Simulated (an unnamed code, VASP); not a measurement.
# EuDy in two plane-wave programs

One calculation is typed for both programs; each brings its own data sets and cutoff. How far apart do they land? The cell is invented: As first built, before any earlier steps moved the atoms: it takes the DyHg structure with some of its atoms replaced by other elements, volume scaled by an estimate. It may not be a known or stable phase. The cell comes out of the VASP series on this material, whose earlier steps may have relaxed, scaled or displaced it; both programs get it as it stands.

Program: the unnamed code. Level of theory: plane waves, with VASP 6.6.1 beside it; relaxation of cell and atoms at PBE with D4. Results are calculated unless marked as measured.

In doubt: a part-filled 4f shell, where there is one, can sit in one of many states, so energies may not be the lowest and differences between runs may mislead; derivatives with an open 4f shell can jump between states, which bears on forces and vibrations.

## (1) The starting structure

It takes space group Pm-3m (No. 221, cubic). The conventional cell has a = 4.104 Å, b = 4.104 Å, c = 4.104 Å, α = 90.00°, β = 90.00°, γ = 90.00°. Nearest to Dy lie 8 Eu at 3.55 Å. Eu has 8 Dy at 3.55 Å nearest. As first built, before any earlier steps moved the atoms: sites of the DyHg structure (space group 221) filled with other elements, volume scaled by an estimate. Farther neighbours are not listed.

As a file:

```xyz
2
Lattice="4.1036 0.0000 0.0000 0.0000 4.1036 0.0000 0.0000 0.0000 4.1036" Properties=species:S:1:pos:R:3 pbc="T T T"
Dy    0.0000    0.0000    0.0000
Eu    2.0518    2.0518    2.0518
```

## (2) VASP: relaxation of cell and atoms, PBE with D4

The relaxed volume is the usual yardstick between codes: its relative difference is about their pressure difference at one cell divided by the bulk modulus.

Lines of VASP's logs that name or quote its potential files are left out.

Input file INCAR:

```
SYSTEM = EuDy
PREC = Accurate
ENCUT = 450
EDIFF = 1E-06
NELM = 100
ISMEAR = -1
SIGMA = 0.05
LREAL = .FALSE.
ALGO = Normal
GGA = PE
IVDW = 13
ISPIN = 2
MAGMOM = 5 -7
LMAXMIX = 6
LORBIT = 11
LWAVE = .FALSE.
LCHARG = .FALSE.
IBRION = 2
NSW = 60
ISIF = 3
EDIFFG = -0.01
```

Input file POSCAR:

```
EuDy
1.0
    4.1036355803      0.0000000000      0.0000000000
    0.0000000000      4.1036355803      0.0000000000
    0.0000000000      0.0000000000      4.1036355803
Dy Eu
1 1
Direct
    0.0000000000      0.0000000000      0.0000000000
    0.5000000000      0.5000000000      0.5000000000
```

Input file KPOINTS:

```
Automatic mesh
0
Gamma
6 6 6
0 0 0
```

PAW data sets: Dy and Eu (PBE family, release 64).

Run with:

```console
$ mpirun -np 1 vasp_std
```

Numbers of over 12 decimals in the logs are rounded to 6 here.

The program printed:

```text
[banner, memory and clock lines left out]
running    1 mpi-ranks, on    1 nodes
 distrk:  each k-point on    1 cores,    1 groups
 distr:  one band on    1 cores,    1 groups

 POSCAR found type information on POSCAR DyEu
 POSCAR found :  2 types and       2 ions
 LDA part: xc-table for (Slater+PW92), standard interpolation
 POSCAR, INCAR and KPOINTS ok, starting setup
 FFT: planning ... GRIDC
 FFT: planning ... GRID_SOFT
 FFT: planning ... GRID
 WAVECAR not read
 entering main loop
       N       E                     dE             d eps       ncg     rms          rms(c)
DAV:   1     0.269968087359E+03    0.26997E+03   -0.11822E+04  2288   0.679E+03
DAV:   2     0.443489667272E+02   -0.22562E+03   -0.21743E+03  2687   0.446E+02
DAV:   3    -0.672437642463E+01   -0.51073E+02   -0.49797E+02  3179   0.268E+02
DAV:   4    -0.146315158910E+02   -0.79071E+01   -0.76856E+01  3600   0.851E+01
DAV:   5    -0.160125471418E+02   -0.13810E+01   -0.13575E+01  3443   0.323E+01    0.478E+01
DAV:   6    -0.808416670529E+02   -0.64829E+02   -0.57263E+02  2142   0.395E+02    0.469E+02
DAV:   7    -0.725543185263E+02    0.82873E+01   -0.52084E+01  3416   0.829E+01    0.533E+02
DAV:   8    -0.704229433671E+02    0.21314E+01   -0.69160E+00  3145   0.178E+01    0.448E+02
DAV:   9    -0.346135908888E+02    0.35809E+02   -0.11898E+02  3020   0.925E+01    0.589E+02
DAV:  10    -0.367418688959E+02   -0.21283E+01   -0.12173E+01  3314   0.240E+01    0.399E+02
DAV:  11    -0.172845932227E+02    0.19457E+02   -0.46599E+01  2586   0.158E+02    0.267E+02
DAV:  12    -0.186273065100E+02   -0.13427E+01   -0.17781E+01  3509   0.410E+01    0.630E+01
DAV:  13    -0.187408943198E+02   -0.11359E+00   -0.64283E+00  3408   0.234E+01    0.209E+01
DAV:  14    -0.187482837717E+02   -0.73895E-02   -0.23434E+00  3456   0.213E+01    0.159E+01
[...]
DAV:  41    -0.189234815141E+02    0.71316E-04   -0.71372E-05  3036   0.143E-01    0.326E+00
DAV:  42    -0.189234655194E+02    0.15995E-04   -0.49206E-05  2628   0.759E-02    0.310E+00
DAV:  43    -0.189234667111E+02   -0.11917E-05   -0.20223E-05  2101   0.395E-02    0.315E+00
DAV:  44    -0.189234713129E+02   -0.46018E-05   -0.11561E-05  1865   0.218E-02    0.318E+00
DAV:  45    -0.189234688057E+02    0.25072E-05   -0.79440E-06  1707   0.215E-02    0.315E+00
DAV:  46    -0.189234172492E+02    0.51556E-04   -0.16584E-05  2545   0.879E-02    0.285E+00
DAV:  47    -0.189233342484E+02    0.83001E-04   -0.45856E-05  2809   0.165E-01    0.226E+00
DAV:  48    -0.189232637264E+02    0.70522E-04   -0.67032E-05  3148   0.124E-01    0.180E+00
[...]
DAV:   9    -0.189223792962E+02    0.53488E-06   -0.50673E-06  1731   0.339E-02
   6 F= -.19377084E+02 E0= -.19342621E+02  d E =-.121764E-03  mag=    -2.4049
[...]
7 F= -.19377092E+02 E0= -.19342630E+02  d E =-.129211E-03  mag=    -2.4039
[...]
8 F= -.19377096E+02 E0= -.19342636E+02  d E =-.133136E-03  mag=    -2.4039
[...]
9 F= -.19377151E+02 E0= -.19342702E+02  d E =-.556727E-04  mag=    -2.4028
[...]
10 F= -.19377183E+02 E0= -.19342801E+02  d E =-.872591E-04  mag=    -2.3972
 curvature:  -0.69 expect dE=-0.241E-03 dE for cont linesearch -0.241E-03
 ZBRENT: interpolating
 opt :   0.7359  next Energy=   -19.377171 (dE=-0.751E-04)
 bond charge predicted
       N       E                     dE             d eps       ncg     rms          rms(c)
DAV:   1    -0.189444083637E+02   -0.24248E-01   -0.95441E-02  3178   0.463E+00    0.346E+00
DAV:   2    -0.201706759233E+02   -0.12263E+01   -0.74762E+00  2642   0.493E+01    0.367E+01
DAV:   3    -0.189084350506E+02    0.12622E+01   -0.50990E+00  2946   0.349E+01    0.351E+00
DAV:   4    -0.189157584083E+02   -0.73234E-02   -0.22724E-01  3270   0.112E+01    0.216E+00
DAV:   5    -0.189167023336E+02   -0.94393E-03   -0.10958E-01  3317   0.441E+00    0.118E+00
DAV:   6    -0.189209656797E+02   -0.42633E-02   -0.39970E-02  3328   0.697E-01    0.913E-01
DAV:   7    -0.189209419098E+02    0.23770E-04   -0.58870E-03  3413   0.105E+00    0.648E-01
DAV:   8    -0.189211085129E+02   -0.16660E-03   -0.15831E-03  3488   0.197E-01    0.509E-01
DAV:   9    -0.189211984311E+02   -0.89918E-04   -0.67697E-04  3308   0.200E-01    0.454E-01
DAV:  10    -0.189211525683E+02    0.45863E-04   -0.39672E-04  3505   0.375E-01    0.321E-01
DAV:  11    -0.189211625782E+02   -0.10010E-04   -0.24066E-04  3564   0.160E-01    0.228E-01
DAV:  12    -0.189211747219E+02   -0.12144E-04   -0.73392E-05  3051   0.585E-02    0.205E-01
DAV:  13    -0.189211734796E+02    0.12423E-05   -0.26981E-05  2223   0.325E-02    0.237E-01
DAV:  14    -0.189211812730E+02   -0.77934E-05   -0.16846E-05  2351   0.513E-02    0.121E-01
DAV:  15    -0.189211825843E+02   -0.13113E-05   -0.11966E-05  1964   0.318E-02    0.838E-02
DAV:  16    -0.189211833068E+02   -0.72247E-06   -0.77587E-06  1784   0.389E-02
  11 F= -.19377170E+02 E0= -.19342763E+02  d E =-.745101E-04  mag=    -2.4007
 curvature:  -0.06 expect dE=-0.202E-06 dE for cont linesearch -0.202E-06
 trial: gam= 0.00000 g(F)=  0.351E-63 g(S)=  0.362E-05 ort =-0.252E-04 (trialstep = 0.481E+00)
 search vector abs. value=  0.362E-05
 reached required accuracy - stopping structural energy minimisation
```

From OUTCAR (step 2):

```text
ion  position               nearest neighbor table
   1  0.000  0.000  0.000-   2 3.55   2 3.55   2 3.55   2 3.55   2 3.55   2 3.55   2 3.55   2 3.55

  LATTYP: Found a simple cubic cell.
 ALAT       =     4.1036355803

 Subroutine GETGRP returns: Found 48 space group operations
 (whereof 48 operations were pure point group operations)

The static configuration has the point symmetry O_h .

 Found     20 irreducible k-points:

   k-points           NKPTS =     20   k-points in BZ     NKDIM =     20   number of bands    NBANDS=     23

   dimension x,y,z NGX =    28 NGY =   28 NGZ =   28
   dimension x,y,z NGXF=    56 NGYF=   56 NGZF=   56

   ENCUT  =  450.0 eV  33.07 Ry    5.75 a.u.   7.10  7.10  7.10*2*pi/ulx,y,z

   NELECT =      37.0000    total number of electrons

 k-points in reciprocal lattice and weights: Automatic mesh
   0.00000000  0.00000000  0.00000000       0.005
   0.16666667  0.00000000  0.00000000       0.028
   0.33333333  0.00000000  0.00000000       0.028
   0.50000000  0.00000000  0.00000000       0.014
   0.16666667  0.16666667  0.00000000       0.056
   0.33333333  0.16666667  0.00000000       0.111
   0.50000000  0.16666667  0.00000000       0.056
   0.33333333  0.33333333  0.00000000       0.056
   0.50000000  0.33333333  0.00000000       0.056
[...]
0.50000000  0.50000000  0.33333333       0.028
   0.50000000  0.50000000  0.50000000       0.005

 average (electrostatic) potential at core
       1 -39.8662       2 -40.3598

 E-fermi :   2.6663

 spin component 1
 k-point     1 :       0.0000    0.0000    0.0000
  band No.  band energies     occupation
    ...
     14      -0.3514      1.00000
     15      -0.3514      1.00000
     16      -0.3514      1.00000
     17       1.5622      1.00000
     18       1.5622      1.00000
     19       5.0890      0.00000
     20       5.0890      0.00000
     21       5.0890      0.00000
     22       6.8344      0.00000
     23       6.8345      0.00000

 k-point     2 :       0.1667    0.0000    0.0000
  band No.  band energies     occupation
    ...
     14      -0.3618      1.00000
     15      -0.3483      1.00000
     16      -0.3483      1.00000
     17       1.7776      1.00000
     18       1.8011      1.00000
     19       4.9475      0.00000
     20       4.9475      0.00000
     21       5.2306      0.00000
     22       6.2260      0.00000
     23       6.6637      0.00000

 k-point     3 :       0.3333    0.0000    0.0000
  band No.  band energies     occupation
    ...
     14      -0.3414      1.00000
     15      -0.3414      1.00000
     16      -0.2974      1.00000
     17       1.9608      1.00000
     18       2.3815      0.99665
     19       4.7723      0.00000
     20       4.7723      0.00000
     21       4.9569      0.00000
     22       5.5708      0.00000
     23       6.0213      0.00000

 k-point     4 :       0.5000    0.0000    0.0000
  band No.  band energies     occupation
    ...
     13      -0.3875      1.00000
     14      -0.3376      1.00000
     15      -0.3376      1.00000
     16       0.9361      1.00000
     17       1.1961      1.00000
     18       2.9936      0.00143
     19       4.0672      0.00000
     20       4.7534      0.00000
     21       4.7534      0.00000
     22       5.6071      0.00000
    ...

 k-point     5 :       0.1667    0.1667    0.0000
  band No.  band energies     occupation
    ...
     14      -0.3603      1.00000
     15      -0.3521      1.00000
     16      -0.3449      1.00000
     17       1.9312      1.00000
     18       2.0722      0.99999
     19       4.5504      0.00000
     20       4.5924      0.00000
     21       5.4847      0.00000
     22       5.8489      0.00000
     23       6.4701      0.00000

 k-point     6 :       0.3333    0.1667    0.0000
  band No.  band energies     occupation
    ...
     14      -0.3448      1.00000
     15      -0.3377      1.00000
     16      -0.0420      1.00000
     17       2.0141      1.00000
     18       2.5953      0.80556
     19       4.0824      0.00000
     20       4.2708      0.00000
     21       4.9924      0.00000
     22       5.3492      0.00000
     23       5.9904      0.00000

  DFT-D4 for vdW energy calculation

  Edisp (eV):   -0.45599

  Total       0.00707     0.00707     0.00707    -0.00000     0.00000     0.00000
  in kB       0.16470     0.16470     0.16470    -0.00000     0.00000     0.00000
  external pressure =        0.16 kB  Pullay stress =        0.00 kB

  energy-cutoff  :      450.00
  volume of cell :       68.77
      direct lattice vectors                 reciprocal lattice vectors
     4.097010185 -0.000000000  0.000000000     0.244080428  0.000000000  0.000000000
    -0.000000000  4.097010185 -0.000000000    -0.000000000  0.244080428  0.000000000
    -0.000000000 -0.000000000  4.097010185    -0.000000000  0.000000000  0.244080428

 POSITION                                       TOTAL-FORCE (eV/Angst)
 -----------------------------------------------------------------------------------
      0.00000      0.00000      0.00000         0.000000      0.000000      0.000000
      2.04851      2.04851      2.04851        -0.000000     -0.000000      0.000000
 -----------------------------------------------------------------------------------
    total drift:                                0.000000      0.000000      0.000000

  FREE ENERGIE OF THE ION-ELECTRON SYSTEM (eV)
  ---------------------------------------------------
  free  energy   TOTEN  =       -19.3771700177 eV

  energy  without entropy=      -19.3083564824  energy(sigma->0) =      -19.34276325

 reached required accuracy - stopping structural energy minimisation

 total charge
# of ion       s       p       d       f       tot
--------------------------------------------------
    1        2.168   5.800   0.465   9.310  17.744
    2        2.094   5.696   0.392   6.575  14.758
--------------------------------------------------
tot          4.263  11.497   0.857  15.885  32.501

 magnetization (x)
# of ion       s       p       d       f       tot
--------------------------------------------------
    1        0.016  -0.066   0.041   4.546   4.536
    2       -0.001   0.099  -0.108  -6.563  -6.573
--------------------------------------------------
tot          0.015   0.033  -0.067  -2.017  -2.037

[... 6 further parts left out ...]
```

The magnetic state follows from one typed start and may not be the lowest. Without U or exact exchange the f electrons of Dy and Eu come out too delocalised, which can shrink the cell and pin f bands at the Fermi level. Dispersion corrections of this kind ignore metallic screening and tend to overbind metals.

## Rerun: LASPH was left off

The input of VASP's cell relaxation in step 2 doesn't set LASPH, which is off by default. Inside the PAW spheres, exchange and correlation then miss part of what the density's non-spherical shape contributes. That usually matters most for d and f shells, such as those of Dy and Eu, and VASP doesn't warn of it.

The rerun turns LASPH on. Its thresholds are tighter too, and the first input is also run with tightened thresholds, to tell their effect from the setting's. Changes to INCAR:

```diff
-EDIFF = 1E-06
+EDIFF = 1E-08
-NELM = 100
+NELM = 300
-NSW = 60
+NSW = 200
-EDIFFG = -0.01
+EDIFFG = -0.0035
+KPAR = 2
+LASPH = .TRUE.
```

KPAR shares the k points among the ranks. Started by `mpirun -np 2 vasp_std`, it ends with:

```text
DAV:  17    -0.193167140154E+02   -0.25167E-07   -0.94397E-08  2804   0.329E-03    0.710E-03
DAV:  18    -0.193167140337E+02   -0.18324E-07   -0.12825E-08  1672   0.287E-03    0.612E-03
DAV:  19    -0.193167140329E+02    0.77580E-09   -0.86261E-09  1663   0.247E-03
   4 F= -.19766654E+02 E0= -.19735423E+02  d E =-.354741E-03  mag=    -2.5022
 curvature:  -0.53 expect dE=-0.155E-07 dE for cont linesearch -0.155E-07
 trial: gam=-0.00715 g(F)=  0.108E-58 g(S)=  0.294E-07 ort = 0.408E-05 (trialstep = 0.107E+01)
 search vector abs. value=  0.102E-09
 reached required accuracy - stopping structural energy minimisation
```

The runs side by side:

| run | LASPH | volume (Å³/atom) | largest atomic moment (μB) |
| --- | --- | --- | --- |
| first run | off | 34.385 | 6.573 |
| tighter thresholds | off | 34.336 | 6.573 |
| rerun | on | 34.854 | 6.583 |

The first run was on 1 MPI rank of AMD EPYC 7R43 (Zen 3), shared host. The new runs used another build of VASP 6.6.1, on 2 MPI ranks of AMD EPYC (Zen 4) in a virtual machine, shared host.

The volume goes from 34.385 to 34.854 Å³/atom (+1.4 %). The rerun also ends with another magnetic moment than the first run. An open f shell has many self-consistent states close together, and a small change of settings can tip a run from one into another. So part of these changes can be a change of state, and no run here is shown to hold the lowest.

(Continued in part 2 of 2.)

[Lines on the potential files, build, host, timing and source positions are cut from VASP's logs without a mark.]

[Logs are printed without paths, hosts, clocks, repeated set-up lines and the standing remarks that a program may print on its own settings, such as how far it seeks lower states.]

[Hosts, paths, dates, database ids (printed as entryN), source tags and the programs' standing remarks are cut or masked in the printed files.]
